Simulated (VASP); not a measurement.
# SrMg3O4 (P4/mmm) in VASP: a series of runs

SrMg3O4 is run at these levels: PBEsol; tasks: single point.

Everything below comes from runs of VASP 6.6.1. Logs are shortened: lines on timing, memory, paths and dates and some standing lists are left out, and cuts for length are marked.

## 1. The cell of the first run

It takes space group P4/mmm (No. 123, tetragonal). Conventional cell: a = 3.301 Å, b = 3.301 Å, c = 8.980 Å, α = 90.00°, β = 90.00°, γ = 90.00°. Sr (site symmetry 4/mmm) has 6 O at 2.33 to 2.47 Å within 3.1 Å. Mg (site symmetry 4mm) has 6 O at 2.04 to 2.45 Å within 2.7 Å. Within 2.7 Å of Mg (site symmetry 4/mmm) lie 6 O at 2.02 to 2.33 Å. O (site symmetry 4mm) has 5 Mg at 2.02 to 2.33 Å and 1 Sr at 2.47 Å within 2.7 Å. Within 3.1 Å of O (site symmetry 4/mmm) lie 4 Sr at 2.33 Å and 2 Mg at 2.45 Å. Within 2.7 Å of O (site symmetry 4/mmm) lie 6 Mg at 2.04 to 2.33 Å.

## 2. Single point, PBEsol

INCAR reads:

```
SYSTEM = SrMg3O4
PREC = Accurate
ENCUT = 600
EDIFF = 1E-6
ISMEAR = 0
SIGMA = 0.1
LREAL = .False.
LASPH = .True.
NELM = 120
ALGO = Normal
ISIF = 2
LWAVE = .False.
LCHARG = .False.
GGA = PS
NBANDS = 42
GGA_COMPAT = .False.
```

KPOINTS reads:

```
Automatic mesh
0
Gamma
  6 6 2
  0 0 0
```

POSCAR reads:

```
SrMg3O4
1.0
    3.3014960000      0.0000000000      0.0000000000
    0.0000000000      3.3014960000      0.0000000000
    0.0000000000      0.0000000000      8.9796080000
Sr Mg O
1 3 4
Direct
    0.0000000000      0.0000000000      0.0000000000
    0.5000000000      0.5000000000      0.7276530000
    0.0000000000      0.0000000000      0.5000000000
    0.5000000000      0.5000000000      0.2723470000
    0.0000000000      0.0000000000      0.2749840000
    0.5000000000      0.5000000000      0.0000000000
    0.0000000000      0.0000000000      0.7250160000
    0.5000000000      0.5000000000      0.5000000000
```

Potentials or basis: VASP PAW PBE potentials, release 64 (Sr_sv, Mg_sv, O).

On the command line:

```sh
> cat potpaw_PBE.64/Sr_sv/POTCAR potpaw_PBE.64/Mg_sv/POTCAR potpaw_PBE.64/O/POTCAR > POTCAR
> mpirun -np 1 vasp_std > vasp.out
```

OUTCAR:

```text
SYSTEM = SrMg3O4
   PREC = Accurate
   ENCUT = 600
   EDIFF = 1E-6
   ISMEAR = 0
   LREAL = .False.
   LASPH = .True.
   NELM = 120
   ISIF = 2
   GGA = PS

 ion  position               nearest neighbor table
   1  0.000  0.000  0.000-   6 2.33   6 2.33   6 2.33   6 2.33   7 2.47   5 2.47   4 3.38   4 3.38
                             2 3.38   4 3.38   2 3.38   2 3.38   4 3.38   2 3.38
   2  0.500  0.500  0.728-   8 2.04   1 3.38   1 3.38   1 3.38   1 3.38
   3  0.000  0.000  0.500-   5 2.02   7 2.02
   4  0.500  0.500  0.272-   8 2.04   1 3.38   1 3.38   1 3.38   1 3.38
   5  0.000  0.000  0.275-   3 2.02   1 2.47
   6  0.500  0.500  0.000-   1 2.33   1 2.33   1 2.33   1 2.33
   7  0.000  0.000  0.725-   3 2.02   1 2.47
   8  0.500  0.500  0.500-   2 2.04   4 2.04

  LATTYP: Found a simple tetragonal cell.
 ALAT       =     3.3014960000
 C/A-ratio  =     2.7198603300

  Lattice vectors:

 A1 = (   3.3014960000,   0.0000000000,   0.0000000000)
 A2 = (   0.0000000000,   3.3014960000,   0.0000000000)
 A3 = (   0.0000000000,   0.0000000000,   8.9796080000)

Analysis of symmetry for initial positions (statically):
=====================================================================
 Subroutine PRICEL returns:
 Original cell was already a primitive cell.

 Routine SETGRP: Setting up the symmetry group for a
 simple tetragonal supercell.

 Subroutine GETGRP returns: Found 16 space group operations
 (whereof 16 operations were pure point group operations)
 out of a pool of 16 trial point group operations.

The static configuration has the point symmetry D_4h.

Analysis of symmetry for dynamics (positions and initial velocities):
=====================================================================
 Subroutine PRICEL returns:
 Original cell was already a primitive cell.

 Routine SETGRP: Setting up the symmetry group for a
 simple tetragonal supercell.

 Subroutine GETGRP returns: Found 16 space group operations
 (whereof 16 operations were pure point group operations)
 out of a pool of 16 trial point group operations.

The dynamic configuration has the point symmetry D_4h.

 Subroutine INISYM returns: Found 16 space group operations
 (whereof 16 operations are pure point group operations),
 and found     1 'primitive' translations

----------------------------------------------------------------------------------------

                                     Primitive cell

  volume of cell :      97.8766

  direct lattice vectors                    reciprocal lattice vectors
     3.301496000  0.000000000  0.000000000     0.302892992  0.000000000  0.000000000
     0.000000000  3.301496000  0.000000000     0.000000000  0.302892992  0.000000000
     0.000000000  0.000000000  8.979608000     0.000000000  0.000000000  0.111363436

  length of vectors
     3.301496000  3.301496000  8.979608000     0.302892992  0.302892992  0.111363436

  position of ions in fractional coordinates (direct lattice)
     0.000000000  0.000000000  0.000000000
     0.500000000  0.500000000  0.727653000
     0.000000000  0.000000000  0.500000000
     0.500000000  0.500000000  0.272347000
     0.000000000  0.000000000  0.274984000
     0.500000000  0.500000000  0.000000000
     0.000000000  0.000000000  0.725016000
     0.500000000  0.500000000  0.500000000

  ion indices of the primitive-cell ions
   primitive index   ion index
                 1           1
                 2           2
                 3           3
                 4           4
                 5           5
                 6           6
                 7           7
                 8           8

----------------------------------------------------------------------------------------

 KPOINTS: Automatic mesh

Automatic generation of k-mesh.
 Grid dimensions read from file:
 generate k-points for:    6    6    2

 Generating k-lattice:

  Cartesian coordinates                     Fractional coordinates (reciprocal lattice)
     0.050482165  0.000000000  0.000000000     0.166666667  0.000000000  0.000000000
     0.000000000  0.050482165  0.000000000     0.000000000  0.166666667  0.000000000
     0.000000000  0.000000000  0.055681718     0.000000000  0.000000000  0.500000000

  Length of vectors
     0.050482165  0.050482165  0.055681718

  Shift w.r.t. Gamma in fractional coordinates (k-lattice)
     0.000000000  0.000000000  0.000000000

 Subroutine IBZKPT returns following result:
 ===========================================

 Found     20 irreducible k-points:

 Following reciprocal coordinates:
            Coordinates               Weight
  0.000000  0.000000  0.000000      1.000000
  0.166667  0.000000  0.000000      4.000000
  0.333333  0.000000  0.000000      4.000000
  0.500000  0.000000  0.000000      2.000000
  0.166667  0.166667  0.000000      4.000000
  0.333333  0.166667  0.000000      8.000000
[... 12 lines left out ...]
  0.500000  0.333333  0.500000      4.000000
  0.500000  0.500000  0.500000      1.000000
   k-points           NKPTS =     20   k-points in BZ     NKDIM =     20   number of bands    NBANDS=     42
   number of dos      NEDOS =    301   number of ions     NIONS =      8
   total plane-waves  NPLWV =  56448
   dimension x,y,z NGX =    28 NGY =   28 NGZ =   72
   dimension x,y,z NGXF=    56 NGYF=   56 NGZF=  144
   ions per type =               1   3   4
   NGX,Y,Z   is equivalent  to a cutoff of  14.10, 14.10, 13.33 a.u.
   NGXF,Y,Z  is equivalent  to a cutoff of  28.20, 28.20, 26.66 a.u.
 SYSTEM =  SrMg3O4
   PREC   = accura    normal or accurate (medium, high low for compatibility)
   ISTART =      0    job   : 0-new  1-cont  2-samecut
   ICHARG =      2    charge: 1-file 2-atom 10-const
   ISPIN  =      1    spin polarized calculation?
   LNONCOLLINEAR =      F non collinear calculations
   LSORBIT =      F    spin-orbit coupling
   LASPH  =      T    aspherical Exc in radial PAW
   ENCUT  =  600.0 eV  44.10 Ry    6.64 a.u.   6.59  6.59 17.93*2*pi/ulx,y,z
   NELM   =    120;   NELMIN=  2; NELMDL= -5     # of ELM steps
   EDIFF  = 0.1E-05   stopping-criterion for ELM
   LREAL  =      F    real-space projection
[... 7 lines left out ...]
   TEBEG  =    0.0;   TEEND  =   0.0 temperature during run
   PSTRESS=    0.0 pullay stress
   NELECT =      64.0000    total number of electrons
   NUPDOWN=      -1.0000    fix difference up-down
   EMIN   =  10.00;   EMAX   =-10.00  energy-range for DOS
   EFERMI =   0.00;   METHOD = LEGACY
   ISMEAR =     0;   SIGMA  =   0.10  broadening in eV -4-tet -1-fermi 0-gaus
   EFERMI_NEDOS =   21; number of points for ismear=-14 and -15
   IALGO  =     38    algorithm
   IMIX   =      4    mixing-type and parameters
     AMIX     =   0.40;   BMIX     =  1.00
     AMIX_MAG =   1.60;   BMIX_MAG =  1.00
  volume/ion in A,a.u.               =      12.23        82.56
  Fermi-wavevector in a.u.,A,eV,Ry     =   1.420938  2.685184 27.471051  2.019065
  Thomas-Fermi vector in A             =   2.541801
   LORBIT       =      0    0 simple, 1 ext, 2 COOP (PROOUT), +10 PAW based schemes
   GGA     = PS    functional components
   LHFCALC =     F    Hartree Fock is set to
   AEXX    =    0.0000 exact exchange contribution
   IVDW    =     0    specifies the selected vdW correction
   LEPSILON=     F    determine dielectric tensor
   LRPA    =     F    only Hartree local field effects (RPA)
 non-spin polarized calculation
 Gauss-broadening in eV      SIGMA  =   0.10
  energy-cutoff  :      600.00
  volume of cell :       97.88
 maximum number of plane-waves:      3292
 NGX is ok and might be reduce to    28
   NGX = 13   NGY = 13   NGZ = 35

 number of electron      64.0000042 magnetization

 Free energy of the ion-electron system (eV)
  ---------------------------------------------------
  ext. energy  EPLUGINS =         0.00000000
  ---------------------------------------------------
  free energy    TOTEN  =       -48.10868302 eV

  energy without entropy =      -48.10868302  energy(sigma->0) =      -48.10868302

 E-fermi :   3.1409     XC(G=0): -10.7106

 val. band max:        2.4701419997   @ k =   0.5000   0.5000   0.0000
 cond. band min:       4.5470578040   @ k =   0.0000   0.0000   0.0000
 fundamental gap:      2.0769158043
 Fermi energy:         3.1409434829

 k-point     1 :       0.0000    0.0000    0.0000
  band No.  band energies     occupation
      1     -71.3670      2.00000
      2     -71.3668      2.00000
      3     -70.5805      2.00000
      4     -38.3238      2.00000
      5     -38.3238      2.00000
      6     -38.3236      2.00000
[... 34 lines left out ...]
     41      11.6506      0.00000
     42      12.4054      0.00000

 k-point     2 :       0.1667    0.0000    0.0000
  band No.  band energies     occupation
      1     -71.3668      2.00000
      2     -71.3667      2.00000
      3     -70.5803      2.00000
      4     -38.3269      2.00000
      5     -38.3269      2.00000
      6     -38.3234      2.00000
[... 34 lines left out ...]
     41      12.3055      0.00000
     42      12.8809      0.00000

 k-point     3 :       0.3333    0.0000    0.0000
  band No.  band energies     occupation
      1     -71.3665      2.00000
      2     -71.3665      2.00000
      3     -70.5800      2.00000
      4     -38.3334      2.00000
      5     -38.3333      2.00000
      6     -38.3227      2.00000
[... 34 lines left out ...]
     41      12.7550      0.00000
     42      13.0895      0.00000

 k-point     4 :       0.5000    0.0000    0.0000
  band No.  band energies     occupation
      1     -71.3663      2.00000
      2     -71.3663      2.00000
      3     -70.5799      2.00000
      4     -38.3367      2.00000
      5     -38.3364      2.00000
      6     -38.3223      2.00000
[... 664 lines left out ...]
     41      11.9140      0.00000
     42      12.3374      0.00000

 k-point    19 :       0.5000    0.3333    0.5000
  band No.  band energies     occupation
      1     -71.3658      2.00000
      2     -71.3658      2.00000
      3     -70.5794      2.00000
      4     -38.3350      2.00000
      5     -38.3349      2.00000
      6     -38.3314      2.00000
[... 34 lines left out ...]
     41      11.7766      0.00000
     42      12.3372      0.00000

 k-point    20 :       0.5000    0.5000    0.5000
  band No.  band energies     occupation
      1     -71.3657      2.00000
      2     -71.3656      2.00000
      3     -70.5792      2.00000
      4     -38.3346      2.00000
      5     -38.3346      2.00000
      6     -38.3343      2.00000
[... 34 lines left out ...]
     41      11.9851      0.00000
     42      12.2109      0.00000

------------------------ aborting loop because EDIFF is reached ----------------------------------------

  FORCE on cell =-STRESS in cart. coord.  units (eV):
  Direction    XX          YY          ZZ          XY          YZ          ZX
  --------------------------------------------------------------------------------------
  -------------------------------------------------------------------------------------
  Total       -2.4126589     -2.4126589     -2.7071599      0.0000000      0.0000000      0.0000000
  in kB      -39.4936775    -39.4936775    -44.3144707      0.0000000      0.0000000      0.0000000
  external PRESSURE =     -41.1006086 kB  Pullay stress =       0.0000000 kB

 VOLUME and BASIS-vectors are now :
 -----------------------------------------------------------------------------
  energy-cutoff  :      600.00
  volume of cell :       97.88
      direct lattice vectors                 reciprocal lattice vectors
     3.301496000  0.000000000  0.000000000     0.302892992  0.000000000  0.000000000
     0.000000000  3.301496000  0.000000000     0.000000000  0.302892992  0.000000000
     0.000000000  0.000000000  8.979608000     0.000000000  0.000000000  0.111363436

 POSITION                                       TOTAL-FORCE (eV/Angst)
 -----------------------------------------------------------------------------------
      0.00000      0.00000      0.00000         0.000000      0.000000      0.000000
      1.65075      1.65075      6.53404         0.000000     -0.000000     -0.079696
      0.00000      0.00000      4.48980         0.000000      0.000000      0.000000
      1.65075      1.65075      2.44557        -0.000000     -0.000000      0.079696
      0.00000      0.00000      2.46925         0.000000      0.000000      0.029706
      1.65075      1.65075      0.00000         0.000000      0.000000      0.000000
      0.00000      0.00000      6.51036         0.000000      0.000000     -0.029706
      1.65075      1.65075      4.48980         0.000000      0.000000      0.000000
 -----------------------------------------------------------------------------------
    total drift:                                0.000000      0.000000      0.000000

  FREE ENERGIE OF THE ION-ELECTRON SYSTEM (eV)
  ---------------------------------------------------
  free  energy   TOTEN  =       -48.1086830244 eV

  energy  without entropy=      -48.1086830244  energy(sigma->0) =      -48.10868302
```

Run time: 62 s. Hardware: 1 thread of AMD EPYC 9R45 (Zen 5), shared host; peak memory 0.24 GiB.

What came out:

* Free energy: -48.1087 eV
* Pressure: -4.1 GPa
* Largest force: 0.080 eV/Å
* Band gap on the k mesh: 2.08 eV (least direct gap 2.27 eV)

Forces in eV/Å, atoms in the order of the input:
```
Sr   0.000  0.000  0.000
Mg   0.000  0.000 -0.080
Mg   0.000  0.000  0.000
Mg   0.000  0.000  0.080
O    0.000  0.000  0.030
O    0.000  0.000  0.000
O    0.000  0.000 -0.030
O    0.000  0.000  0.000
```

Levels at points of the mesh, in eV from the valence-band top:
| k point | band 28 | band 29 | band 30 | band 31 | band 32 | band 33 | band 34 | band 35 | band 36 | band 37 |
| --- | --- | --- | --- | --- | --- | --- | --- | --- | --- | --- |
| (0.00, 0.00, 0.00) | -1.00 | -0.95 | -0.95 | -0.19 | -0.19 | 2.08 | 4.00 | 4.75 | 5.72 | 7.78 |
| (0.50, 0.00, 0.00) | -1.67 | -1.49 | -1.44 | -1.42 | -1.36 | 5.77 | 6.11 | 6.23 | 6.57 | 6.75 |
| (0.50, 0.50, 0.00) | -1.95 | -1.91 | -1.45 | 0.00 | 0.00 | 4.82 | 4.82 | 5.98 | 8.03 | 8.27 |
| (0.00, 0.00, 0.50) | -1.57 | -0.98 | -0.98 | -0.20 | -0.20 | 3.18 | 3.29 | 4.01 | 6.61 | 7.50 |
| (0.50, 0.00, 0.50) | -1.77 | -1.50 | -1.44 | -1.42 | -1.18 | 5.74 | 6.06 | 6.25 | 6.45 | 6.97 |
| (0.50, 0.50, 0.50) | -2.05 | -1.99 | -1.80 | -0.01 | -0.01 | 4.94 | 4.94 | 6.47 | 7.20 | 8.67 |

Caveat: the cutoff is under 1.25 times the usual one of these potentials, so pressure, stress and relaxed cells hold a basis-set (Pulay) error; the cell stands under tension; the PAW data sets were made with another functional, which shifts forces and pressure a little. A k mesh can miss the band edges.

## 3. Single point, PBEsol

This run uses another cell than the first one, of 11.78 Å³/atom.

INCAR: that of step 2 with these lines changed.

```diff
@@ -5,3 +5,3 @@
 ISMEAR = 0
-SIGMA = 0.1
+SIGMA = 0.02
 LREAL = .False.
```

KPOINTS reads:

```
Automatic mesh
0
Gamma
  8 8 4
  0 0 0
```

POSCAR reads:

```
SrMg3O4
1.0
    3.2586270012      0.0000000000      0.0000000000
    0.0000000000      3.2586270012      0.0000000000
    0.0000000000      0.0000000000      8.8752272716
Sr Mg O
1 3 4
Direct
    0.0000000000      0.0000000000      0.0000000000
    0.5000000000      0.5000000000      0.7281965520
    0.0000000000      0.0000000000      0.5000000000
    0.5000000000      0.5000000000      0.2718034480
    0.0000000000      0.0000000000      0.2745718602
    0.5000000000      0.5000000000      0.0000000000
    0.0000000000      0.0000000000      0.7254281398
    0.5000000000      0.5000000000      0.5000000000
```

Potentials or basis: VASP PAW PBE potentials, release 64 (Sr_sv, Mg_sv, O).

On the command line:

```sh
> cat potpaw_PBE.64/Sr_sv/POTCAR potpaw_PBE.64/Mg_sv/POTCAR potpaw_PBE.64/O/POTCAR > POTCAR
> mpirun -np 1 vasp_std > vasp.out
```

Run time: 2.7 min. Hardware: 1 thread of Intel Xeon Platinum 8488C (Sapphire Rapids), shared host; peak memory 0.34 GiB.

Results (log left out):

```
Free energy            : -48.1407 eV
Pressure               : 0.4 GPa
Largest force          : 0.019 eV/Å
Band gap on the k mesh : 2.18 eV (least direct gap 2.45 eV)
```

Forces in eV/Å, atoms in the order of the input:
```
Sr   0.000  0.000  0.000
Mg   0.000  0.000  0.019
Mg   0.000  0.000  0.000
Mg   0.000  0.000 -0.019
O    0.000  0.000  0.018
O    0.000  0.000  0.000
O    0.000  0.000 -0.018
O    0.000  0.000  0.000
```

Stress tensor (GPa, compression positive):
```
0.42 0.00 0.00
0.00 0.42 0.00
0.00 0.00 0.28
```

Levels at points of the mesh, in eV from the valence-band top:
```csv
k point,band 30,band 31,band 32,band 33,band 34,band 35
"(0.00, 0.00, 0.00)",-1.12,-0.28,-0.28,2.18,3.84,4.87
"(0.50, 0.00, 0.00)",-1.63,-1.61,-1.55,5.83,6.17,6.32
"(0.50, 0.50, 0.00)",-1.58,0.00,0.00,4.70,4.70,6.13
"(0.00, 0.00, 0.50)",-1.15,-0.28,-0.28,3.29,3.39,3.84
"(0.50, 0.00, 0.50)",-1.63,-1.61,-1.32,5.80,6.08,6.33
"(0.50, 0.50, 0.50)",-1.94,-0.01,-0.01,4.83,4.83,6.62
```

Caveat: the cutoff is under 1.25 times the usual one of these potentials, so pressure, stress and relaxed cells hold a basis-set (Pulay) error; the PAW data sets were made with another functional, which shifts forces and pressure a little.

## 4. Single point, PBEsol

This run uses another cell than the first one, of 11.78 Å³/atom.

INCAR: that of step 3 with these lines changed.

```diff
@@ -2,6 +2,6 @@
 PREC = Accurate
-ENCUT = 600
+ENCUT = 750
 EDIFF = 1E-6
 ISMEAR = 0
-SIGMA = 0.02
+SIGMA = 0.05
 LREAL = .False.
```

KPOINTS is that of step 3.

POSCAR is that of step 3.

On the command line:

```sh
> cat potpaw_PBE.64/Sr_sv/POTCAR potpaw_PBE.64/Mg_sv/POTCAR potpaw_PBE.64/O/POTCAR > POTCAR
> mpirun -np 1 vasp_std > vasp.out
```

It took 2.9 min on 1 thread of Intel Xeon 6975P-C (Granite Rapids), shared host; peak memory 0.42 GiB.

Results (log left out):

- Free energy: -48.1131 eV
- Pressure: 0.2 GPa
- Largest force: 0.026 eV/Å
- Band gap on the k mesh: 2.17 eV (least direct gap 2.45 eV)

Forces in eV/Å, atoms in the order of the input:
```
Sr   0.000  0.000  0.000
Mg   0.000  0.000  0.014
Mg   0.000  0.000  0.000
Mg   0.000  0.000 -0.014
O    0.000  0.000  0.026
O    0.000  0.000  0.000
O    0.000  0.000 -0.026
O    0.000  0.000  0.000
```

Stress tensor (GPa, compression positive):
```
0.29 0.00 0.00
0.00 0.29 0.00
0.00 0.00 0.10
```

Levels at points of the mesh, in eV from the valence-band top:
```
           k point  band 30  band 31  band 32  band 33  band 34  band 35
(0.00, 0.00, 0.00)    -1.11    -0.28    -0.28     2.17     3.84     4.87
(0.50, 0.00, 0.00)    -1.63    -1.60    -1.55     5.83     6.17     6.32
(0.50, 0.50, 0.00)    -1.58     0.00     0.00     4.70     4.70     6.12
(0.00, 0.00, 0.50)    -1.15    -0.28    -0.28     3.29     3.38     3.85
(0.50, 0.00, 0.50)    -1.63    -1.60    -1.32     5.80     6.09     6.33
(0.50, 0.50, 0.50)    -1.94    -0.01    -0.01     4.83     4.83     6.61
```

Caveat: the PAW data sets were made with another functional, which shifts forces and pressure a little. A k mesh can miss the band edges.

[end of part 1 of 2]

Refining the calculation:

There is a fault in the input of some of the VASP runs behind these results. With these potentials the plane-wave cutoff is too low for an accurate stress. An incomplete basis shows most in the stress, where it acts as a false pressure (Pulay stress), and so also in a relaxed cell. The usual choice for stresses is about 1.3 times the largest ENMAX.

Each run in the table below was done again with the change shown and all else as before. No other runs are compared here.

| run | change | quantity | first run | second run |
| --- | --- | --- | --- | --- |
| SrMg3O4, PBEsol, 6×6×2 mesh, Sr_sv Mg_sv | ENCUT 600 → 650 | pressure (GPa) | -4.11 | -4.32 |
| SrMg3O4, PBEsol, 8×8×4 mesh, Sr_sv Mg_sv | ENCUT 600 → 650 | gap on the k mesh (eV) | 2.18 | 2.18 |

As far as this setting goes, the second runs' values are the better ones. The other settings and the input cells are as before, and weren't tested. What the text above works out from the first values needs another look.

All runs used VASP 6.6.1, the later ones in a build with local bug fixes that don't change this comparison. The second runs took 115 s to 180 s each on one core of an Intel Xeon, on a shared host.
